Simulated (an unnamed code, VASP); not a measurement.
# Cross-check of Sb between VASP and the unnamed code, part 2 of 2

Aim: how closely do two programs agree when they are given the same cell, functional and k mesh? Of the first pair: The structure shown is the start of the unnamed-code relaxation below; VASP solves that cell, so the two are compared at the walk's first step.

VASP 6.6.1 and the unnamed code.

So far. Step 3 (VASP: single point, PBEsol, start cell, pair 1): The run ends at a pressure of -0.27 GPa, with forces up to 0.20 eV/Å.

**7. VASP: single point, PBEsol, relaxed cell, pair 2**

Level of this step: PBEsol; plane waves and PAW (Sb) (VASP).

The same cell, functional and mesh now go to VASP, with its own data sets.

The input, INCAR:

```
SYSTEM = Sb
PREC = Accurate
ENCUT = 400
EDIFF = 1E-06
NELM = 120
ISMEAR = 0
SIGMA = 0.01
LREAL = .FALSE.
ALGO = Normal
GGA = PS
NBANDS = 11
LORBIT = 11
LWAVE = .FALSE.
LCHARG = .FALSE.
ISIF = 2
LDIPOL = .TRUE.
IDIPOL = 3
DIPOL = 0.5 0.5 0.369
LVHAR = .TRUE.
LASPH = .TRUE.
GGA_COMPAT = .FALSE.
EFERMI = MIDGAP
NELMDL = -8
KPAR = 2
```

The input, POSCAR:

```
Sb
1.0
    4.0430158215      0.0000000000      0.0000000000
   -2.0215079107      3.5013544093      0.0000000000
    0.0000000000      0.0000000000     27.0800000000
Sb
2
Direct
    0.3333333333      0.6666666667      0.3994468957
    0.6666666667      0.3333333333      0.3391055415
```

The input, KPOINTS:

```
Automatic mesh
0
Gamma
9 9 1
0 0 0
```

PAW data sets: Sb (PBE family, release 64).

Started as:

```
$ mpirun -np 2 vasp_std
```

Numbers of over 12 decimals in the logs are rounded to 6 here.

What it wrote:

```text
[banner, memory and clock lines left out]
running    2 mpi-ranks, on    1 nodes
[...]
[... a notice as in an earlier step ...]

 LDA part: xc-table for (Slater+PW92), standard interpolation
 POSCAR, INCAR and KPOINTS ok, starting setup
[...]
entering main loop
       N       E                     dE             d eps       ncg     rms          rms(c)
DAV:   1     0.534865207967E+02    0.53487E+02   -0.22547E+03   264   0.456E+02
DAV:   2    -0.461521552565E+01   -0.58102E+02   -0.52554E+02   432   0.855E+01
DAV:   3    -0.873859999356E+01   -0.41234E+01   -0.41136E+01   378   0.310E+01
DAV:   4    -0.879966232494E+01   -0.61062E-01   -0.61056E-01   350   0.491E+00
[...]
DAV:  19    -0.873179312452E+01   -0.14298E-04   -0.46183E-07   340   0.174E-03    0.274E-04
DAV:  20    -0.873180079391E+01   -0.76694E-05   -0.32234E-07   279   0.126E-03    0.127E-04
DAV:  21    -0.873180152292E+01   -0.72901E-06   -0.55868E-09   263   0.241E-04
   1 F= -.87318015E+01 E0= -.87318015E+01  d E =0.000000E+00
```

OUTCAR, selected parts (step 7):

```text
  Total        0.0839520      0.0839520      0.1900152      0.0000000      0.0000000      0.0000000
  in kB        0.3508743      0.3508743      0.7941613      0.0000000      0.0000000      0.0000000
  external PRESSURE =       0.4986366 kB  Pullay stress =       0.0000000 kB

 POSITION                                       TOTAL-FORCE (eV/Angst)
 -----------------------------------------------------------------------------------
     -0.00000      2.33424     10.81702        -0.000000      0.000000      0.119708
      2.02151      1.16712      9.18298         0.000000      0.000000     -0.119708
 -----------------------------------------------------------------------------------
    total drift:                                0.000000     -0.000000      0.000040

  FREE ENERGIE OF THE ION-ELECTRON SYSTEM (eV)
  ---------------------------------------------------
  free  energy   TOTEN  =        -8.7318015229 eV

  energy  without entropy=       -8.7318015229  energy(sigma->0) =       -8.73180152

[... 1 part as in an earlier step ...]

[... 2 further parts left out ...]
[key lines of the parts left out:]
E-fermi :  -2.4421
```

The run ends at a pressure of 0.05 GPa, with forces up to 0.12 eV/Å.

**8. Comparison**

What differs besides the data sets and the points named for the pairs above, as far as they apply: fixed occupations in the unnamed code, narrow Gaussian smearing in VASP; the data sets hold 30 valence electrons in the unnamed code (on its default PAW (the set named soft_2) files) and 10 in VASP; the cutoff is 420 eV in the unnamed code and 400 eV in VASP. Total energies have different zeros and are not compared.

The two programs side by side:

```csv
quantity,unnamed code,VASP,difference
gap on the k mesh (eV),1.155,1.161,-0.006
```

Forces (eV/Å; atoms numbered as in POSCAR):

```csv
atom,"unnamed code x, y, z","VASP x, y, z"
Sb1,"0.000, 0.000, 0.000","0.000, 0.000, 0.120"
Sb2,"0.000, 0.000, 0.000","0.000, 0.000, -0.120"
```

The forces differ by 69 meV/Å r.m.s., where the r.m.s. force is 0.000 eV/Å in the unnamed code and 0.069 eV/Å in VASP: the atoms lie near their places of rest in the unnamed code, so a percentage would say little (all taken over all components). A gap on the mesh is an upper bound, since the band edges may lie between its points. With vacuum in the cell, a pressure given here is an average over mostly empty space and none of the material.

**9. The unnamed code: zone-centre phonons, PBEsol**

Second derivatives magnify differences that forces hide, and they need a tight electronic threshold.

The cell is taken from a series of runs on this material, whose earlier steps may have relaxed, scaled, displaced or heated it; both programs get it as it stands.

The input, input.yaml:

```yaml
crystal:
  lattice:
    - [4.0430158215, 0.0, 0.0]
    - [-2.0215079107, 3.5013544093, 0.0]
    - [0.0, 0.0, 27.08]
  atoms:
    - { symbol: Sb, position: [0.3333333333, 0.6666666667, 0.3994468957] }
    - { symbol: Sb, position: [0.6666666667, 0.3333333333, 0.3391055415] }
  periodic: [true, true, false]
kpoints:
  mp_grid: { grid: [9, 9, 1] }
hamiltonian:
  xc: pbesol
scf:
  occupations: { method: fixed }
output:
  eigenvalues: true
phonons:
  method: dfpt
  qmesh: [3, 3, 1]
  temperatures: { t_max: 1000, t_step: 50 }
  qpath:
    path:
      - [0.0, 0.0, 0.0]
      - [0.5, 0.0, 0.0]
      - [0.33333333, 0.33333333, 0.0]
      - [0.0, 0.0, 0.0]
    npoints: 10
  isolated: true
  non_analytic_term:
    high_frequency_dielectric_tensor: [[3.6694, 0.0, 0.0], [0.0, 3.6694, 0.0], [0.0, 0.0, 1.167]]
    born_effective_charges:
      - { species: Sb, tensor: [[0.0, 0.0, 0.0], [0.0, 0.0, 0.0], [0.0, 0.0, 0.0]] }
      - { species: Sb, tensor: [[0.0, 0.0, 0.0], [0.0, 0.0, 0.0], [0.0, 0.0, 0.0]] }
    source: "zone-centre run at this cell"
```

Started as:

```
$ dft run input.yaml --threads 8 --pin off --max-ram 14336MiB --backend cpu --events-out ev --progress --plain --runs-dir out
```

What it wrote:

```text
[...]
largest difference from the sums on the solved wave vectors: F 1.07e-1 eV, S 1.35e-4 and C_V 2.79e-5 eV/K
  zero-point energy: 0.038510 eV/cell   skipped modes (ω ≤ 0): 3   left out of the sums: 1.54e-3 of the cell's modes: C_V's classical limit lies that fraction below 3 k_B per atom; for a crystal, a wire or a layer, F and S can be off by more, and a phonons.interpolated_qmesh denser along its periods is the remedy for the sampling
[key lines of the parts left out:]
SCF converged after 8 iterations
Free energy (F): -12815.803465 eV
Fermi energy:    -4.770699 eV
```

The job ended after 73 s (8 threads of Intel Xeon Platinum 8488C (Sapphire Rapids), shared host).

**10. VASP: zone-centre phonons, PBEsol**

The same cell, functional and mesh now go to VASP, with its own data sets.

INCAR: that of step 7 with these lines changed.

```diff
@@ -2,4 +2,4 @@
 PREC = Accurate
-ENCUT = 400
-EDIFF = 1E-06
+ENCUT = 500
+EDIFF = 1E-08
 NELM = 120
@@ -19,2 +19,3 @@
 LVHAR = .TRUE.
+IBRION = 8
 LASPH = .TRUE.
```

POSCAR is that of step 7.

KPOINTS is that of step 7.

Started as:

```
$ mpirun -np 2 vasp_std
```

What it wrote:

```text
[... set-up lines as in an earlier step ...]
 entering main loop
       N       E                     dE             d eps       ncg     rms          rms(c)
DAV:   1     0.564755431730E+02    0.56476E+02   -0.23988E+03   264   0.530E+02
DAV:   2    -0.384445408940E+01   -0.60320E+02   -0.54182E+02   425   0.848E+01
DAV:   3    -0.874258487152E+01   -0.48981E+01   -0.48897E+01   398   0.330E+01
DAV:   4    -0.879979993128E+01   -0.57215E-01   -0.57208E-01   326   0.460E+00
[...]
DAV:  23    -0.873197321535E+01   -0.78800E-07   -0.21808E-10   370   0.735E-05    0.119E-05
DAV:  24    -0.873197324247E+01   -0.27120E-07    0.52963E-10   295   0.345E-05    0.307E-06
DAV:  25    -0.873197324766E+01   -0.51813E-08    0.73509E-10   257   0.103E-05
   1 F= -.87319732E+01 E0= -.87319732E+01  d E =0.000000E+00
 Linear response reoptimize wavefunctions to high precision
DAV:   1    -0.873197324883E+01   -0.11694E-08    0.73358E-10   270   0.567E-06
DAV:   2    -0.873197324886E+01   -0.35925E-10    0.73189E-10   230   0.105E-06
 Linear response DOF=           2
 Linear response progress:
[...]
RMM:   9    -0.229320465258E-01   -0.76097E-07    0.45889E-09  1732   0.781E-05    0.139E-05
RMM:  10    -0.229320577464E-01   -0.11221E-07    0.30740E-09  1594   0.385E-05    0.236E-06
RMM:  11    -0.229320614653E-01   -0.37190E-08    0.52839E-11  1758   0.130E-05    0.107E-06
 first order change of Fermi-energy  -0.99038E+00
 force on displaced ion       1 direction 1 :  -6.254  -0.001  -0.000
 Linear response progress:
  Degree of freedom:   2/  2
       N       E                     dE             d eps       ncg     rms          rms(c)
RMM:   1    -0.409152675210E-01   -0.40915E-01    0.11567E-02   535   0.107E+00
RMM:   2    -0.401672192099E-01    0.74805E-03   -0.15707E-03   490   0.238E-01    0.126E-01
RMM:   3    -0.383468562348E-01    0.18204E-02   -0.29569E-03   488   0.175E-01    0.737E-02
RMM:   4    -0.380404104056E-01    0.30645E-03   -0.16112E-04   470   0.591E-02    0.376E-02
[...]
RMM:  22    -0.381663133253E-01   -0.67549E-07   -0.51206E-10   449   0.379E-06    0.399E-07
RMM:  23    -0.381663326399E-01   -0.19315E-07    0.60775E-10   374   0.145E-06    0.431E-07
RMM:  24    -0.381663356045E-01   -0.29646E-08    0.41257E-10   395   0.159E-06    0.168E-07
 first order change of Fermi-energy   0.22573E+01
 force on displaced ion       1 direction 3 :  -0.000   0.000  -9.810
 Linear response finished
```

OUTCAR, selected parts (step 10):

```text
  Total        0.0867181      0.0867181      0.1928279      0.0000000      0.0000000      0.0000000
  in kB        0.3624351      0.3624351      0.8059168      0.0000000      0.0000000      0.0000000
  external PRESSURE =       0.5102623 kB  Pullay stress =       0.0000000 kB

 POSITION                                       TOTAL-FORCE (eV/Angst)
 -----------------------------------------------------------------------------------
     -0.00000      2.33424     10.81702        -0.000000      0.000000      0.119367
      2.02151      1.16712      9.18298         0.000000      0.000000     -0.119367
 -----------------------------------------------------------------------------------
    total drift:                               -0.000000      0.000000     -0.000001

[... 1 part as in an earlier step ...]

[... 1 further part left out ...]
```

**11. Differences**

What differs besides the data sets and the points named for the pairs above, as far as they apply: VASP's run holds the zone centre alone; the data sets hold 30 valence electrons in the unnamed code (on its default PAW (the set named soft_2) files) and 10 in VASP; the cutoff is 420 eV in the unnamed code and 500 eV in VASP. Total energies have different zeros and are not compared.

The two programs side by side:

```csv
quantity,unnamed code,VASP,difference
optical mode 1 to 2 (cm⁻¹),164.4,167.1,-1.63 %
optical mode 3 (cm⁻¹),205.2,209.3,-1.98 %
```

Modes are paired by rising frequency, not by their patterns, so a pair may set unlike modes beside each other; they are those without the splitting of longitudinal modes. With vacuum in the cell, a pressure given here is an average over mostly empty space and none of the material.

**12. Outcome**

```yaml
r_m_s_force_difference_single_point_pbesol_start_cell_pair_1: 59 meV/Å
r_m_s_force_difference_single_point_pbesol_relaxed_cell_pair_2: 69 meV/Å
r_m_s_difference_of_the_optical_zone_centre_modes_each_program_s_sorted_by_frequency_zone_centre_phonons_pbesol: 3.3 cm⁻¹
difference_in_optical_mode_3_zone_centre_phonons_pbesol: -2.0 %
```

The r.m.s. force difference is 69 meV/Å (single point, PBEsol, relaxed cell, pair 2), beyond the 12 meV/Å picked in this series as the mark of a large difference. The data sets hold unlike numbers of valence electrons (30 in the unnamed code and 10 in VASP), so part of the differences comes from the potentials. Single point, PBEsol, start cell, pair 1, VASP with the data sets Sb_d_GW: r.m.s. force difference goes from 59 to 0.36 meV/Å. What causes the difference of the single point, PBEsol, relaxed cell, pair 2 pair stays open here. Among the rows given in per cent, the largest difference of the zone-centre phonons, PBEsol pair is in optical mode 3, -2.0 %. 1 further run of this series is not shown here. How closely two codes agree says nothing of how well the functional describes the real material.

**Rerun: the dipole correction in a response run**

The input of VASP's phonon run in step 10 combines linear response (IBRION = 8) with the dipole correction (LDIPOL). VASP doesn't warn of that, but in this version the combination can spoil the modes that move atoms along the normal.

The rerun leaves the dipole correction out. Changes to INCAR:

```diff
-LDIPOL = .TRUE.
-IDIPOL = 3
-DIPOL = 0.5 0.5 0.369
-LVHAR = .TRUE.
```

The runs side by side:

| run | LDIPOL |
| --- | --- |
| first run | on |
| rerun | off |
| finite displacements | on |

The modes in cm⁻¹, with imaginary ones negative and each column sorted, so that a row need not be the same vibration throughout:

| no. | first run | rerun | finite displacements | unnamed code, unchanged |
| --- | --- | --- | --- | --- |
| 1 | 0.0 | 0.0 | 0.0 | 0.0 |
| 2 | 0.0 | 0.0 | 0.0 | 0.0 |
| 3 | 0.0 | 0.0 | 0.0 | 0.0 |
| 4 | 167.1 | 167.1 | 166.9 | 164.4 |
| 5 | 167.1 | 167.1 | 166.9 | 164.4 |
| 6 | 209.3 | 209.2 | 209.2 | 205.2 |

Finite displacements (IBRION = 6) are an independent check, and do work with the dipole correction. Row by row, the rerun and that check differ by at most 0.3 cm⁻¹. Differences are taken before rounding. The first run was on 2 MPI ranks of AMD EPYC 7B13 (Zen 3), shared host. The new runs used another build of VASP 6.6.1, on 2 MPI ranks of AMD EPYC (Zen 4) in a virtual machine, shared host.

Row by row, the first run and the rerun differ by at most 0.1 cm⁻¹. Row by row, the rerun and the unnamed code differ by at most 4.1 cm⁻¹. The other numbers above are still those of the first settings.

[Lines on the potential files, build, host, timing and source positions are cut from VASP's logs without a mark.]

[Logs are printed without paths, hosts, clocks, repeated set-up lines and the standing remarks that a program may print on its own settings, such as how far it seeks lower states.]

[Hosts, paths, dates, database ids (printed as entryN), source tags and the programs' standing remarks are cut or masked in the printed files.]
